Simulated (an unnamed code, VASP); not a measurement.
## Cross-check of TiO2 between VASP and the unnamed code

One calculation is typed for both programs; each brings its own data sets. How far apart do they land? The cell is taken from a series of runs on this material, whose earlier steps may have relaxed, scaled, displaced or heated it; both programs get it as it stands.

Program: the unnamed code. Level of theory: plane waves, with VASP 6.6.1 beside it; G0W0 gap at LDA. Results are calculated unless marked as measured.

**1. Set-up**

Symmetry: Pbcn, No. 60, orthorhombic system. Conventional cell: a = 4.523 Å, b = 5.492 Å, c = 4.909 Å, α = 90.00°, β = 90.00°, γ = 90.00°. Nearest to Ti lie 6 O at 1.87 to 2.08 Å. Nearest to O lie 3 Ti at 1.87 to 2.08 Å. Farther neighbours and most contacts between anions are not listed.

**2. VASP: G0W0 gap, LDA**

Quasiparticle shifts depend on high empty states and on the cores, so they are the hardest test of two PAW sets.

Lines of VASP's logs that name or quote its potential files are left out.

The run reads the wave functions of an earlier VASP run, which isn't shown here.

The input, INCAR:

```
SYSTEM = TiO2
PREC = Accurate
ENCUT = 440
ISMEAR = 0
SIGMA = 0.01
LREAL = .FALSE.
GGA = CA
NBANDS = 512
LASPH = .TRUE.
ALGO = EVGW0
NELMGW = 1
ENCUTGW = 140
NOMEGA = 64
PRECFOCK = Fast
NBANDSGW = 64
LWAVE = .FALSE.
LCHARG = .FALSE.
```

The input, POSCAR:

```
TiO2
1.0
    4.5226228022      0.0000000000      0.0000000000
    0.0000000000      5.4920213428      0.0000000000
    0.0000000000      0.0000000000      4.9091968600
Ti O
4 8
Direct
    0.5000000000      0.6728798810      0.7500000000
    0.0000000000      0.8271201190      0.2500000000
    0.5000000000      0.3271201190      0.2500000000
    0.0000000000      0.1728798810      0.7500000000
    0.7270549497      0.6207015351      0.0819492948
    0.2270549497      0.8792984649      0.9180507052
    0.7729450503      0.8792984649      0.5819492948
    0.2729450503      0.6207015351      0.4180507052
    0.7270549497      0.3792984649      0.5819492948
    0.2270549497      0.1207015351      0.4180507052
    0.7729450503      0.1207015351      0.0819492948
    0.2729450503      0.3792984649      0.9180507052
```

The input, KPOINTS:

```
Automatic mesh
0
Gamma
4 2 4
0 0 0
```

The projector-augmented-wave data sets are Ti_sv_GW and O_GW (LDA family, release 64).

The run is started by

```console
$ mpirun -np 16 vasp_std
```

Numbers of over 12 decimals in the logs are rounded to 6 here.

Output:

```text
[banner, memory and clock lines left out]
running   16 mpi-ranks, on    1 nodes
 distrk:  each k-point on   16 cores,    1 groups
 distr:  one band on    1 cores,   16 groups

 POSCAR found type information on POSCAR TiO
 POSCAR found :  2 types and      12 ions
|                                                                             |
|           W    W    AA    RRRRR   N    N  II  N    N   GGGG   !!!           |
|           W    W   A  A   R    R  NN   N  II  NN   N  G    G  !!!           |
|           W    W  A    A  R    R  N N  N  II  N N  N  G       !!!           |
|           W WW W  AAAAAA  RRRRR   N  N N  II  N  N N  G  GGG   !            |
|           WW  WW  A    A  R   R   N   NN  II  N   NN  G    G                |
|           W    W  A    A  R    R  N    N  II  N    N   GGGG   !!!           |
|                                                                             |
|     For optimal performance we recommend to set                             |
|       NCORE = 2 up to number-of-cores-per-socket                            |
|     NCORE specifies how many cores store one orbital (NPAR=cpu/NCORE).      |
|     This setting can greatly improve the performance of VASP for DFT.       |
|     The default, NCORE=1 might be grossly inefficient on modern             |
|     multi-core architectures or massively parallel machines. Do your [...]  |
|     Unfortunately you need to use the default for GW and RPA                |
|     calculations (for HF NCORE is supported but not extensively tested      |
|     yet).                                                                   |
|                                                                             |

|                                                                             |
|           W    W    AA    RRRRR   N    N  II  N    N   GGGG   !!!           |
|           W    W   A  A   R    R  NN   N  II  NN   N  G    G  !!!           |
|           W    W  A    A  R    R  N N  N  II  N N  N  G       !!!           |
|           W WW W  AAAAAA  RRRRR   N  N N  II  N  N N  G  GGG   !            |
|           WW  WW  A    A  R   R   N   NN  II  N   NN  G    G                |
|           W    W  A    A  R    R  N    N  II  N    N   GGGG   !!!           |
|                                                                             |
|     The default for ENCUTGWSOFT is different in this version of VASP.       |
|     please manually set ENCUTGWSOFT =140 in the INCAR file.                 |
|                                                                             |

 LDA part: xc-table for (Slater(with rela. corr.)+CA(PZ))
 , standard interpolation
 found WAVECAR, reading the header
 POSCAR, INCAR and KPOINTS ok, starting setup
 FFT: planning ... GRIDC
 FFT: planning ... GRID_SOFT
 FFT: planning ... GRID
 reading WAVECAR
 the WAVECAR file was read successfully
 initial charge from wavefunction

 The Fermi energy was updated, please check that it is located mid-gap
 values below the HOMO (VB) or above the LUMO (CB) will cause erroneous energies
 E-fermi :   5.6569

 calculate exact exchange contribution
 the WAVEDER file was read successfully
energies w=
    0.000    0.000    1.092    0.000    2.181    0.000    3.266    0.000
    4.343    0.000    5.411    0.000    6.468    0.000    7.513    0.000
    8.546    0.000    9.564    0.000   10.568    0.000   11.558    0.000
   12.535    0.000   13.499    0.000   14.450    0.000   15.391    0.000
   16.321    0.000   17.244    0.000   18.159    0.000   19.069    0.000
   19.976    0.000   20.881    0.000   21.786    0.000   22.694    0.000
   23.607    0.000   24.527    0.000   25.457    0.000   26.399    0.000
   27.356    0.000   28.332    0.000   29.329    0.000   30.352    0.000
   31.404    0.000   32.489    0.000   33.614    0.000   34.784    0.000
   36.003    0.000   37.280    0.000   38.623    0.000   40.041    0.000
   41.545    0.000   43.147    0.000   44.862    0.000   46.707    0.000
   48.702    0.000   50.872    0.000   53.247    0.000   55.864    0.000
   58.765    0.000   62.008    0.000   65.663    0.000   69.820    0.000
   74.595    0.000   80.146    0.000   86.681    0.000   94.493    0.000
  103.998    0.000  115.810    0.000  130.880    0.000  150.753    0.000
  178.128    0.000  218.170    0.000  282.190    0.000  400.607    0.000
 responsefunction array rank=     480
 LDA part: xc-table for (Slater(with rela. corr.)+CA(PZ))
 , standard interpolation

 allocating   4 responsefunctions rank=   480
 shmem allocating  64 responsefunctions rank=   480
 response function shared by NCSHMEM nodes    1
 Doing            4  frequencies on each core in blocks of           64
NQ=   1    0.0000    0.0000    0.0000,
|.........|.........|.........|.........|.........|.........|.........|.........
 performed       2605000 updates of chi_q(r,r)
 total number of BLAS operations       4467.55 Gflops
NQ=   2    0.2500    0.0000    0.0000,
|.........|.........|.........|.........|.........|.........|.........|.........
 performed       5865000 updates of chi_q(r,r)
 total number of BLAS operations       9915.02 Gflops
NQ=   3    0.5000    0.0000    0.0000,
|.........|.........|.........|.........|.........|.........|.........|.........
 performed       8470000 updates of chi_q(r,r)
 total number of BLAS operations      14172.81 Gflops
NQ=   4    0.0000    0.5000    0.0000,
|.........|.........|.........|.........|.........|.........|.........|.........
 performed      11075000 updates of chi_q(r,r)
 total number of BLAS operations      18776.46 Gflops
NQ=   5    0.2500    0.5000    0.0000,
|.........|.........|.........|.........|.........|.........|.........|.........
 performed      14335000 updates of chi_q(r,r)
 total number of BLAS operations      24343.79 Gflops
NQ=   6    0.5000    0.5000    0.0000,
|.........|.........|.........|.........|.........|.........|.........|.........
 performed      16940000 updates of chi_q(r,r)
 total number of BLAS operations      28601.58 Gflops
NQ=   7    0.0000    0.0000    0.2500,
|.........|.........|.........|.........|.........|.........|.........|.........
 performed      20200000 updates of chi_q(r,r)
 total number of BLAS operations      33906.96 Gflops
NQ=   8    0.2500    0.0000    0.2500,
|.........|.........|.........|.........|.........|.........|.........|.........
 performed      23722000 updates of chi_q(r,r)
 total number of BLAS operations      39869.95 Gflops
NQ=   9    0.5000    0.0000    0.2500,
|.........|.........|.........|.........|.........|.........|.........|.........
 performed      26982000 updates of chi_q(r,r)
 total number of BLAS operations      45389.18 Gflops
NQ=  10    0.0000    0.5000    0.2500,
|.........|.........|.........|.........|.........|.........|.........|.........
 performed      30242000 updates of chi_q(r,r)
 total number of BLAS operations      51004.81 Gflops
NQ=  11    0.2500    0.5000    0.2500,
|.........|.........|.........|.........|.........|.........|.........|.........
 performed      33764000 updates of chi_q(r,r)
 total number of BLAS operations      56916.06 Gflops
NQ=  12    0.5000    0.5000    0.2500,
|.........|.........|.........|.........|.........|.........|.........|.........
 performed      37024000 updates of chi_q(r,r)
 total number of BLAS operations      62244.99 Gflops
NQ=  13    0.0000    0.0000    0.5000,
|.........|.........|.........|.........|.........|.........|.........|.........
 performed      39629000 updates of chi_q(r,r)
 total number of BLAS operations      66770.62 Gflops
NQ=  14    0.2500    0.0000    0.5000,
|.........|.........|.........|.........|.........|.........|.........|.........
 performed      42889000 updates of chi_q(r,r)
 total number of BLAS operations      72532.43 Gflops
NQ=  15    0.5000    0.0000    0.5000,
|.........|.........|.........|.........|.........|.........|.........|.........
 performed      45494000 updates of chi_q(r,r)
 total number of BLAS operations      77019.29 Gflops
NQ=  16    0.0000    0.5000    0.5000,
|.........|.........|.........|.........|.........|.........|.........|.........
 performed      48099000 updates of chi_q(r,r)
 total number of BLAS operations      81429.13 Gflops
NQ=  17    0.2500    0.5000    0.5000,
|.........|.........|.........|.........|.........|.........|.........|.........
 performed      51359000 updates of chi_q(r,r)
 total number of BLAS operations      86852.80 Gflops
NQ=  18    0.5000    0.5000    0.5000,
|.........|.........|.........|.........|.........|.........|.........|.........
 performed      53964000 updates of chi_q(r,r)
 total number of BLAS operations      91186.27 Gflops
 resolving degeneracies of screened two electron integrals

 calculate QP shifts <psi_nk| G(iteration)W_0 |psi_nk>: iteration 1
 entering main loop
```

OUTCAR, selected parts (step 2):

```text
ion  position               nearest neighbor table
   1  0.500  0.673  0.750-   6 1.87   7 1.87   5 1.95   8 1.95   9 2.08  12 2.08
   2  0.000  0.827  0.250-   5 1.87   8 1.87   7 1.95   6 1.95  10 2.08  11 2.08
   3  0.500  0.327  0.250-  10 1.87  11 1.87   9 1.95  12 1.95   5 2.08   8 2.08
   4  0.000  0.173  0.750-   9 1.87  12 1.87  11 1.95  10 1.95   6 2.08   7 2.08
   5  0.727  0.621  0.082-   2 1.87   1 1.95   3 2.08
   6  0.227  0.879  0.918-   1 1.87   2 1.95   4 2.08
   7  0.773  0.879  0.582-   1 1.87   2 1.95   4 2.08
   8  0.273  0.621  0.418-   2 1.87   1 1.95   3 2.08
   9  0.727  0.379  0.582-   4 1.87   3 1.95   1 2.08
  10  0.227  0.121  0.418-   3 1.87   4 1.95   2 2.08
  11  0.773  0.121  0.082-   3 1.87   4 1.95   2 2.08
  12  0.273  0.379  0.918-   4 1.87   3 1.95   1 2.08

  LATTYP: Found a simple orthorhombic cell.
 ALAT       =     4.5226228022
 B/A-ratio  =     1.0854756354
 C/A-ratio  =     1.2143443270

 Subroutine GETGRP returns: Found  8 space group operations
 (whereof  2 operations were pure point group operations)

The static configuration has the point symmetry S_2 .
 The point group associated with its full space group is D_2h.

 Found     18 irreducible k-points:

   k-points           NKPTS =     18   k-points in BZ     NKDIM =     32   number of bands    NBANDS=    512

   dimension x,y,z NGX =    32 NGY =   40 NGZ =   36
   dimension x,y,z NGXF=    64 NGYF=   80 NGZF=   72

   ENCUT  =  440.0 eV  32.34 Ry    5.69 a.u.   7.74  9.39  8.40*2*pi/ulx,y,z

   NELECT =      96.0000    total number of electrons

  energy-cutoff  :      440.00
  volume of cell :      121.94
      direct lattice vectors                 reciprocal lattice vectors
     4.522622802  0.000000000  0.000000000     0.221110635  0.000000000  0.000000000
     0.000000000  5.492021343  0.000000000     0.000000000  0.182082322  0.000000000
     0.000000000  0.000000000  4.909196860     0.000000000  0.000000000  0.203699307

 k-points in reciprocal lattice and weights: Automatic mesh
   0.00000000  0.00000000  0.00000000       0.031
   0.25000000  0.00000000  0.00000000       0.062
   0.50000000  0.00000000  0.00000000       0.031
   0.00000000  0.50000000  0.00000000       0.031
   0.25000000  0.50000000  0.00000000       0.062
   0.50000000  0.50000000  0.00000000       0.031
   0.00000000  0.00000000  0.25000000       0.062
   0.25000000  0.00000000  0.25000000       0.125
   0.50000000  0.00000000  0.25000000       0.062
[...]
0.25000000  0.50000000  0.50000000       0.062
   0.50000000  0.50000000  0.50000000       0.031

 E-fermi :   5.6569

 QP shifts <psi_nk| G(iteration)W_0 |psi_nk>: iteration 1
 for sc-GW calculations column KS-energies equals QP-energies in previous step
 and V_xc(KS)=  KS-energies - (<T + V_ion + V_H > + <T+V_H+V_ion>^1  + <V_x>^1)
 k-point   1 :       0.0000    0.0000    0.0000
  band No.  KS-energies  QP-energies   sigma(KS)   V_xc(KS)     V^pw_x(r,r')   Z            occupation Imag(sigma)
    ...
     45       3.7768       3.7251     -20.3592     -20.2874     -24.2962       0.7199       2.0000       0.2561
     46       3.9438       3.8341     -20.6835     -20.5321     -24.8820       0.7244       2.0000       0.2493
     47       4.3713       4.2382     -20.2308     -20.0446     -24.5641       0.7147       2.0000       0.2686
     48       4.3799       4.2308     -20.1537     -19.9446     -24.7005       0.7135       2.0000       0.2813
     49       7.0018       8.5972     -17.9321     -20.1655     -11.4744       0.7143       0.0000      -0.3187
     50       7.0018       8.5972     -17.9321     -20.1655     -11.4744       0.7143       0.0000      -0.3187
     51       7.1602       8.7561     -17.8375     -20.0899     -11.1498       0.7085       0.0000      -0.3350
     52       7.1700       8.7898     -18.0377     -20.3205     -11.4270       0.7095       0.0000      -0.3309
    ...

 k-point   2 :       0.2500    0.0000    0.0000
  band No.  KS-energies  QP-energies   sigma(KS)   V_xc(KS)     V^pw_x(r,r')   Z            occupation Imag(sigma)
    ...
     45       3.6244       3.5337     -20.2431     -20.1164     -24.4375       0.7159       2.0000       0.2771
     46       3.8147       3.6495     -19.6443     -19.4104     -24.1864       0.7060       2.0000       0.3029
     47       3.9616       3.9013     -19.9598     -19.8748     -23.9910       0.7106       2.0000       0.2709
     48       4.2338       4.1135     -20.0525     -19.8835     -24.4093       0.7121       2.0000       0.2800
     49       7.1287       8.6813     -17.8128     -19.9852     -11.5233       0.7147       0.0000      -0.3126
     50       7.1766       8.7679     -17.9335     -20.1762     -11.3102       0.7096       0.0000      -0.3346
     51       7.1876       8.7680     -18.0451     -20.2704     -11.5448       0.7102       0.0000      -0.3316
     52       7.4784       9.0435     -18.1678     -20.3991     -11.5773       0.7014       0.0000      -0.3488
    ...

 k-point   3 :       0.5000    0.0000    0.0000
  band No.  KS-energies  QP-energies   sigma(KS)   V_xc(KS)     V^pw_x(r,r')   Z            occupation Imag(sigma)
    ...
     45       3.8255       3.7138     -19.7840     -19.6257     -24.0313       0.7056       2.0000       0.2937
     46       3.8255       3.7138     -19.7840     -19.6257     -24.0313       0.7056       2.0000       0.2937
     47       4.0984       3.9906     -20.0861     -19.9346     -24.4271       0.7115       2.0000       0.2788
     48       4.0984       3.9906     -20.0861     -19.9346     -24.4271       0.7115       2.0000       0.2788
     49       7.4079       8.9509     -18.1794     -20.3694     -11.7497       0.7046       0.0000      -0.3401
     50       7.4079       8.9509     -18.1794     -20.3694     -11.7497       0.7046       0.0000      -0.3401
     51       7.5930       9.1541     -18.1837     -20.4346     -11.3449       0.6936       0.0000      -0.3729
     52       7.5930       9.1541     -18.1837     -20.4346     -11.3449       0.6936       0.0000      -0.3729
    ...

 k-point   4 :       0.0000    0.5000    0.0000
  band No.  KS-energies  QP-energies   sigma(KS)   V_xc(KS)     V^pw_x(r,r')   Z            occupation Imag(sigma)
    ...
     45       3.1254       2.9177     -19.6521     -19.3606     -24.1990       0.7122       2.0000       0.3167
     46       3.1254       2.9177     -19.6521     -19.3606     -24.1990       0.7122       2.0000       0.3167
     47       4.2219       4.0785     -20.0283     -19.8270     -24.4529       0.7121       2.0000       0.2814
     48       4.2219       4.0785     -20.0283     -19.8270     -24.4529       0.7121       2.0000       0.2814
     49       7.1039       8.6754     -17.9738     -20.1856     -11.5342       0.7105       0.0000      -0.3205
     50       7.1039       8.6754     -17.9738     -20.1856     -11.5342       0.7105       0.0000      -0.3205
     51       7.5906       9.1093     -18.6225     -20.8044     -12.2452       0.6961       0.0000      -0.3548
     52       7.5906       9.1093     -18.6225     -20.8044     -12.2452       0.6961       0.0000      -0.3548
    ...

[... 4 further parts left out ...]
```

**A fault in the set-up: too few frequencies**

One setting of VASP's run of step 2 needs a second look, although the log doesn't warn of it: the frequency grid. The input set NOMEGA = 64 and nothing else about the grid, which reaches 401 eV with a spacing of 1.00 eV near 10 eV. Unless CSHIFT is set, fewer frequencies also mean a wider broadening of the response, and a wide broadening shifts the quasiparticle levels.

The rerun takes more frequencies, sets the end of the grid's dense part (OMEGAMAX), and fixes CSHIFT so that grid and broadening can be tested one at a time. After a fresh ground state and empty bands, the GW step runs with these changes:

```diff
-NOMEGA = 64
+NOMEGA = 384
+MAXMEM = 1400
+OMEGAMAX = 30
+CSHIFT = 0.2
```

MAXMEM only caps each rank's memory. One finer run alone wouldn't show convergence, so it is part of a series:

| run | NOMEGA | OMEGAMAX (eV) | CSHIFT (eV) | spacing near 10 eV (eV) | gap (eV) |
| --- | --- | --- | --- | --- | --- |
| first run | 64 | default | default | 1.00 | 4.205 |
| the same again | 64 | default | default | 1.00 | 4.205 |
| test | 192 | 30 | 0.4 | 0.31 | 4.114 |
| test | 192 | 30 | 0.2 | 0.31 | 4.088 |
| rerun | 384 | 30 | 0.2 | 0.15 | 4.100 |

Doubling the grid from 192 to 384 points moves the gap by 11 meV. Halving the broadening from 0.4 to 0.2 eV moves it by 26 meV. That leaves about 0.03 eV of doubt from the frequency integration. Differences are taken before rounding. The first run was on 16 MPI ranks of Intel Xeon Platinum 8488C (Sapphire Rapids), shared host. The new runs used another build of VASP 6.6.1, on 32 MPI ranks of AMD EPYC (Zen 3) in a virtual machine, shared host.

The quasiparticle gap on this mesh is 4.10 eV, not 4.21 eV: the first grid put it 0.11 eV (3 %) too high. The smallest direct gap goes from 4.36 to 4.25 eV. Anything else that rests on VASP's first quasiparticle levels still carries the first grid's error. The reruns keep the bands, response cutoff and k mesh of the first, so they say nothing about convergence in those.

(Continued in part 2 of 2.)

[Lines on the potential files, build, host, timing and source positions are cut from VASP's logs without a mark.]

[Logs are printed without paths, hosts, clocks, repeated set-up lines and the standing remarks that a program may print on its own settings, such as how far it seeks lower states.]

[Hosts, paths, dates, database ids (printed as entryN), source tags and the programs' standing remarks are cut or masked in the printed files.]
